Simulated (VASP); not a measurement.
# RuIBr in VASP: settings compared, part 2 of 2

VASP 6.6.1. The steps go on from the part before.

### 3 Relaxation of cell and atoms, PBE

This run uses another cell than the first one.

Input file INCAR:

```
ALGO     = Normal         # electronic algorithm
DIPOL    = 0.5 0.5 0.500
EDIFF    = 1E-7           # SCF threshold, eV
EDIFFG   = -0.005         # ionic threshold
ENCUT    = 600            # plane-wave cutoff, eV
GGA      = PE             # functional
IBRION   = 2              # ionic algorithm
IDIPOL   = 3            
ISIF     = 3              # what is computed and relaxed
ISMEAR   = -1             # smearing method
LASPH    = T              # aspherical terms in the spheres
LCHARG   = F              # write CHGCAR
LDIPOL   = T            
LREAL    = F              # projectors in reciprocal space
LWAVE    = F              # write WAVECAR
NELM     = 80             # most SCF steps
NSW      = 80             # ionic steps
PREC     = Accurate       # precision mode
SIGMA    = 0.02           # smearing width, eV
```

Input file KPOINTS:

```
k-points
0
Gamma
  12 12 1
```

Input file POSCAR:

```
RuIBr
1.0
    3.6691658900      0.0000000000      0.0000000000
   -1.8345829450      3.1775908714      0.0000000000
    0.0000000000      0.0000000000     18.0000000000
Ru Br I
1 1 1
Direct
    0.3333333333      0.6666666667      0.5000000000
    0.6666666667      0.3333333333      0.5995136856
    0.6666666667      0.3333333333      0.4004863144
```

Potentials or basis: VASP PAW PBE potentials, release 64 (Ru_pv, Br, I).

Launch:

```
$ cat potpaw_PBE.64/Ru_pv/POTCAR potpaw_PBE.64/Br/POTCAR potpaw_PBE.64/I/POTCAR > POTCAR
$ mpirun -np 1 vasp_std > vasp.out
```

OUTCAR:

```text
EDIFF = 1E-7
   EDIFFG = -0.005
   ENCUT = 600
   GGA = PE
   IBRION = 2
   ISIF = 3
   ISMEAR = -1
   LASPH = T
   LREAL = F
   NELM = 80
   NSW = 80
   PREC = Accurate

 ion  position               nearest neighbor table
   1  0.333  0.667  0.500-   2 2.77   3 2.77   2 2.77   3 2.77   2 2.77   3 2.77
   2  0.667  0.333  0.600-   1 2.77   1 2.77   1 2.77
   3  0.667  0.333  0.400-   1 2.77   1 2.77   1 2.77

  LATTYP: Found a hexagonal cell.
 ALAT       =     3.6691658900
 C/A-ratio  =     4.9057471206

  Lattice vectors:

 A1 = (   3.6691658900,   0.0000000000,   0.0000000000)
 A2 = (  -1.8345829450,   3.1775908714,   0.0000000000)
 A3 = (   0.0000000000,   0.0000000000,  18.0000000000)

Analysis of symmetry for initial positions (statically):
=====================================================================
 Subroutine PRICEL returns:
 Original cell was already a primitive cell.

 Routine SETGRP: Setting up the symmetry group for a
 hexagonal supercell.

 Subroutine GETGRP returns: Found  6 space group operations
 (whereof  6 operations were pure point group operations)
 out of a pool of 24 trial point group operations.

The static configuration has the point symmetry C_3v.

Analysis of symmetry for dynamics (positions and initial velocities):
=====================================================================
 Subroutine PRICEL returns:
 Original cell was already a primitive cell.

 Routine SETGRP: Setting up the symmetry group for a
 hexagonal supercell.

 Subroutine GETGRP returns: Found  6 space group operations
 (whereof  6 operations were pure point group operations)
 out of a pool of 24 trial point group operations.

The dynamic configuration has the point symmetry C_3v.

 Subroutine INISYM returns: Found  6 space group operations
 (whereof  6 operations are pure point group operations),
 and found     1 'primitive' translations

[... 176 lines left out ...]
--------------------------------------- Ionic step        2  -------------------------------------------

 number of electron      28.0000004 magnetization

------------------------ aborting loop because EDIFF is reached ----------------------------------------
[... 63 lines left out ...]
  FREE ENERGIE OF THE ION-ELECTRON SYSTEM (eV)
  ---------------------------------------------------
  free  energy   TOTEN  =       -10.9924038390 eV

  energy  without entropy=      -10.9863137219  energy(sigma->0) =      -10.98935878

 E-fermi :   0.0930     XC(G=0):  -4.4921

 val. band max:       -0.1068957987   @ k =   0.3333   0.3333   0.0000
 cond. band min:       0.3250161800   @ k =   0.1667   0.1667   0.0000
 fundamental gap:      0.4319119787
 Fermi energy:         0.0929922622

 k-point     1 :       0.0000    0.0000    0.0000
  band No.  band energies     occupation
      1     -42.8062      2.00000
      2     -42.4903      2.00000
      3     -42.4903      2.00000
      4     -16.2416      2.00000
      5     -15.1838      2.00000
      6      -6.7907      2.00000
[... 376 lines left out ...]
      5     -14.4891      2.00000
      6      -6.6117      2.00000
[... 10 lines left out ...]
     17       4.0622      0.00000
     18       4.5769      0.00000

[... ionic steps 4 to 14 ...]

--------------------------------------- Ionic step       15  -------------------------------------------

 number of electron      28.0000006 magnetization

------------------------ aborting loop because EDIFF is reached ----------------------------------------
[... 69 lines left out ...]
--------------------------------------- Ionic step       17  -------------------------------------------

 number of electron      28.0000006 magnetization

 dipolmoment           0.000000      0.000000      0.157835 electrons x Angstroem

 Free energy of the ion-electron system (eV)
  ---------------------------------------------------
  ext. energy  EPLUGINS =         0.00000000
  ---------------------------------------------------
  free energy    TOTEN  =       -11.37186060 eV

  energy without entropy =      -11.37186058  energy(sigma->0) =      -11.37186059

 E-fermi :  -0.4972     XC(G=0):  -4.3041

 val. band max:       -0.7656449783   @ k =   0.3333   0.3333   0.0000
 cond. band min:      -0.1794413869   @ k =   0.1667   0.1667   0.0000
 fundamental gap:      0.5862035914
 Fermi energy:        -0.4971948740

 k-point     1 :       0.0000    0.0000    0.0000
  band No.  band energies     occupation
      1     -43.2612      2.00000
      2     -43.0164      2.00000
      3     -43.0164      2.00000
      4     -16.1517      2.00000
      5     -15.3651      2.00000
      6      -6.8312      2.00000
[... 388 lines left out ...]
     17       3.5415      0.00000
     18       3.8585      0.00000

------------------------ aborting loop because EDIFF is reached ----------------------------------------

 vacuum level on the upper side and lower side of the slab       (xc-potential included)         1.128        -1.143

  FORCE on cell =-STRESS in cart. coord.  units (eV):
  Direction    XX          YY          ZZ          XY          YZ          ZX
  --------------------------------------------------------------------------------------
  -------------------------------------------------------------------------------------
  Total        0.0005702      0.0005702      0.0013258      0.0000000     -0.0000000      0.0000000
  in kB        0.0044596      0.0044596      0.0103689      0.0000000     -0.0000000      0.0000000
  external PRESSURE =       0.0064294 kB  Pullay stress =       0.0000000 kB
[... 18 lines left out ...]
  FREE ENERGIE OF THE ION-ELECTRON SYSTEM (eV)
  ---------------------------------------------------
  free  energy   TOTEN  =       -11.3718606036 eV

  energy  without entropy=      -11.3718605755  energy(sigma->0) =      -11.37186059

 reached required accuracy - stopping structural energy minimisation

 vacuum level on the upper side and lower side of the slab         5.083         2.746
```

CONTCAR:

```text
RuIBr
   1.00000000000000
     3.7568889763270286    0.0000000000000000   -0.0000000000000000
    -1.8784444881635143    3.2535612926549153    0.0000000000000000
     0.0000000000000000    0.0000000000000000   16.7593058640588097
  Ru              Br              I
     1     1     1
Direct
     0.3333333332999970    0.6666666667000030    0.4887355597008378
     0.6666666667000030    0.3333333332999970    0.6023468801637235
     0.6666666667000030    0.3333333332999970    0.4089175601354388

  0.00000000E+00  0.00000000E+00  0.00000000E+00
  0.00000000E+00  0.00000000E+00  0.00000000E+00
  0.00000000E+00  0.00000000E+00  0.00000000E+00
```

Run time: 25 min. Hardware: 1 thread of Oxide Virtual Turin-like, shared host; peak memory 0.42 GiB.

What came out:

```yaml
Free_energy: -11.3719 eV
Relaxed_cell: a = 3.757 Å, b = 3.757 Å, c = 16.759 Å, α = 90.00°, β = 90.00°, γ = 120.00°
Space_group_after_relaxing_to_0.1_Å: P3m1 (No. 156)
Energy_gained_by_relaxing: 201.4 meV/atom
Ionic_steps: 17
Band_gap_on_the_k_mesh: 0.59 eV (least direct gap 0.65 eV)
```

Step by step:
```
step  energy change (eV)  largest force (eV/Å)  pressure (GPa)  volume (Å³)
   1              0.0000                1.4281           -1.40       209.86
   2             -0.2245                1.6656            1.27       191.73
   3             -0.2247                1.6854            1.39       191.14
   4             -0.4056                1.5608            2.03       190.55
   5             -0.4301                1.4589            2.54       190.14
   6             -0.5513                1.0445            0.73       202.46
   7             -0.5513                1.0492            0.69       202.78
   8             -0.5944                0.2670           -0.04       205.48
   9             -0.5958                0.3113           -0.19       206.10
  10             -0.6015                0.1987           -0.08       205.24
  11             -0.6039                0.0562            0.06       204.21
  12             -0.6039                0.0615            0.06       204.24
  13             -0.6041                0.0323            0.02       204.64
  14             -0.6042                0.0172            0.00       204.85
  15             -0.6042                0.0131           -0.01       204.91
  16             -0.6042                0.0051            0.00       204.84
  17             -0.6042                0.0012            0.00       204.85
```

Final structure:
```yaml
crystal:
  lattice:
    - [3.75689, 0.00000, 0.00000]
    - [-1.87844, 3.25356, 0.00000]
    - [0.00000, 0.00000, 16.75931]
  atoms:
    - { symbol: Ru, position: [0.33333, 0.66667, 0.48874] }
    - { symbol: Br, position: [0.66667, 0.33333, 0.60235] }
    - { symbol: I, position: [0.66667, 0.33333, 0.40892] }
```

Levels at points of the mesh, in eV from the valence-band top:
| k point | band 10 | band 11 | band 12 | band 13 | band 14 | band 15 | band 16 | band 17 | band 18 |
| --- | --- | --- | --- | --- | --- | --- | --- | --- | --- |
| (0.00, 0.00, 0.00) | -2.39 | -2.39 | -0.90 | -0.30 | -0.30 | 1.20 | 1.20 | 2.72 | 3.68 |
| (0.50, 0.00, 0.00) | -2.64 | -2.40 | -1.61 | -0.61 | -0.56 | 0.62 | 1.09 | 3.40 | 4.87 |

Caveat: the relaxation moved the vacuum too, so the length across it says nothing of the material; spin-orbit coupling is left out, which moves the levels of the heavy elements.

### 4 Relaxation of cell and atoms, PBEsol

This run uses another cell than the first one.

Input file INCAR:

```
SYSTEM = RuIBr
  ALGO = Normal
  DIPOL = 0.5 0.5 0.291
  EDIFF = 1E-6
  EDIFFG = -0.005
  ENCUT = 600
  GGA = PS
  IBRION = 2
  IDIPOL = 3
  ISIF = 3
  ISMEAR = -1
  LASPH = .TRUE.
  LCHARG = .FALSE.
  LDIPOL = .TRUE.
  LREAL = .FALSE.
  LWAVE = .FALSE.
  NELM = 60
  NSW = 80
  PREC = Accurate
  SIGMA = 0.02
```

Input file KPOINTS:

```
k-points
0
G
  12 12 1
  0 0 0
```

Input file POSCAR:

```
RuIBr
1.0
    3.7604900975      0.0000000000      0.0000000000
   -1.8802450488      3.2566799551      0.0000000000
    0.0000000000      0.0000000000     30.9649853632
Ru Br I
1 1 1
Direct
    0.3333333333      0.6666666667      0.2845756264
    0.6666666667      0.3333333333      0.3460218656
    0.6666666667      0.3333333333      0.2413551243
```

Launch:

```
$ cat potpaw_PBE.64/Ru_pv/POTCAR potpaw_PBE.64/Br/POTCAR potpaw_PBE.64/I/POTCAR > POTCAR
$ mpirun -np 1 vasp_std > vasp.out
```

Wall time 22 min (1 thread of Oxide Virtual Turin-like, shared host); peak memory 0.66 GiB.

The run converged. Its results:

* Free energy: -12.6926 eV
* Relaxed cell: a = 3.691 Å, b = 3.691 Å, c = 30.683 Å, α = 90.00°, β = 90.00°, γ = 120.00°
* Space group after relaxing (to 0.1 Å): P3m1 (No. 156)
* Energy gained by relaxing: 14.2 meV/atom
* Ionic steps: 14
* Band gap on the k mesh: 0.56 eV (least direct gap 0.61 eV)

Forces in eV/Å, atoms in the order of the input:
```
Ru   0.000  0.000 -0.002
Br   0.000  0.000  0.003
I    0.000  0.000 -0.001
```

The path:
```csv
step,energy change (eV),largest force (eV/Å),pressure (GPa),volume (Å³)
1,0.0000,0.5218,-0.70,379.22
2,0.0119,1.2553,0.89,349.67
3,-0.0386,0.2986,-0.04,364.85
4,-0.0425,0.0273,-0.01,362.14
5,-0.0425,0.0096,-0.01,362.29
6,-0.0425,0.0031,-0.01,362.35
7,-0.0425,0.0121,0.00,362.10
8,-0.0425,0.0133,0.00,362.08
9,-0.0425,0.0104,0.00,361.93
10,-0.0425,0.0095,0.00,361.90
11,-0.0425,0.0086,0.01,361.85
12,-0.0425,0.0096,0.01,361.87
13,-0.0425,0.0099,0.01,361.90
14,-0.0425,0.0027,0.00,362.05
```

Final structure:
```xyz
3
Lattice="3.6912 0.0000 0.0000 -1.8456 3.1967 0.0000 0.0000 0.0000 30.6828" Properties=species:S:1:pos:R:3 pbc="T T T"
Ru    0.0000    2.1311    8.7392
Br    1.8456    1.0656   10.6066
I     1.8456    1.0656    7.4083
```

Levels at points of the mesh, in eV from the valence-band top:
```
           k point  band 12  band 13  band 14  band 15  band 16  band 17
(0.00, 0.00, 0.00)    -1.03    -0.33    -0.33     1.26     1.26     2.72
(0.50, 0.00, 0.00)    -1.81    -0.68    -0.59     0.64     1.14     3.29
```

Caveat: the relaxation moved the vacuum too, so the length across it says nothing of the material; the PAW data sets were made with another functional, which shifts forces and pressure a little; spin-orbit coupling is left out, which moves the levels of the heavy elements.

### 5 Summary

| task | level | cell | cutoff (eV) | smearing | gap on the mesh (eV) | relaxed volume (Å³/atom) |
| --- | --- | --- | --- | --- | --- | --- |
| single point | r2SCAN | a = 3.739, b = 3.739, c = 30.965 Å, angles 90.0, 90.0, 120.0°, 3 atoms, atomic positions A | 520 | gaussian 0.01 eV | 0.81 | - |
| relaxation of cell and atoms | PBE | relaxed from a = 3.669, b = 3.669, c = 18.000 Å, angles 90.0, 90.0, 120.0°, 3 atoms, atomic positions B | 600 | fermi-dirac 0.02 eV | 0.59 | 68.28 |
| relaxation of cell and atoms | PBEsol | relaxed from a = 3.760, b = 3.760, c = 30.965 Å, angles 90.0, 90.0, 120.0°, 3 atoms, atomic positions C | 600 | fermi-dirac 0.02 eV | 0.56 | 120.68 |

Alike in all rows: potentials or basis VASP PAW PBE potentials, release 64 (Ru_pv, Br, I); no spin polarisation; k mesh 12 × 12 × 1.

Caveats: spin-orbit coupling is left out, which moves the levels of the heavy elements; the PAW data sets were made with another functional, which shifts forces and pressure a little (at least some runs); the relaxation moved the vacuum too, so the length across it says nothing of the material (at least some runs).

Total energies depend on the potentials used, so only differences within one code and one set of settings carry meaning.

Refining the calculation:

There is a fault in the input of some of the VASP runs behind these results. ISIF = 3 relaxes the whole cell, including the vector across the vacuum. That length has no physical value to relax to, so the relaxed volume means nothing, and if the vacuum shrinks the periodic images begin to interact. Only the in-plane vectors should relax.

Each run in the table below was done again with the change shown and all else as before. No other runs are compared here.

| run | change | quantity | first run | second run |
| --- | --- | --- | --- | --- |
| RuIBr, PBE, 12×12×1 mesh | third vector fixed | length of the vector across the vacuum (Å) | 16.759 | 18.000 |
| RuIBr, PBEsol, 12×12×1 mesh | third vector fixed | length of the vector across the vacuum (Å) | 30.683 | 30.965 |

The first runs' lengths across the vacuum, and their volumes, are artefacts of the relaxation.

All runs used VASP 6.6.1, the later ones in a build with local bug fixes that don't change this comparison. The second runs took 9.2 min to 16 min each on one core of an Intel Xeon, on a shared host.
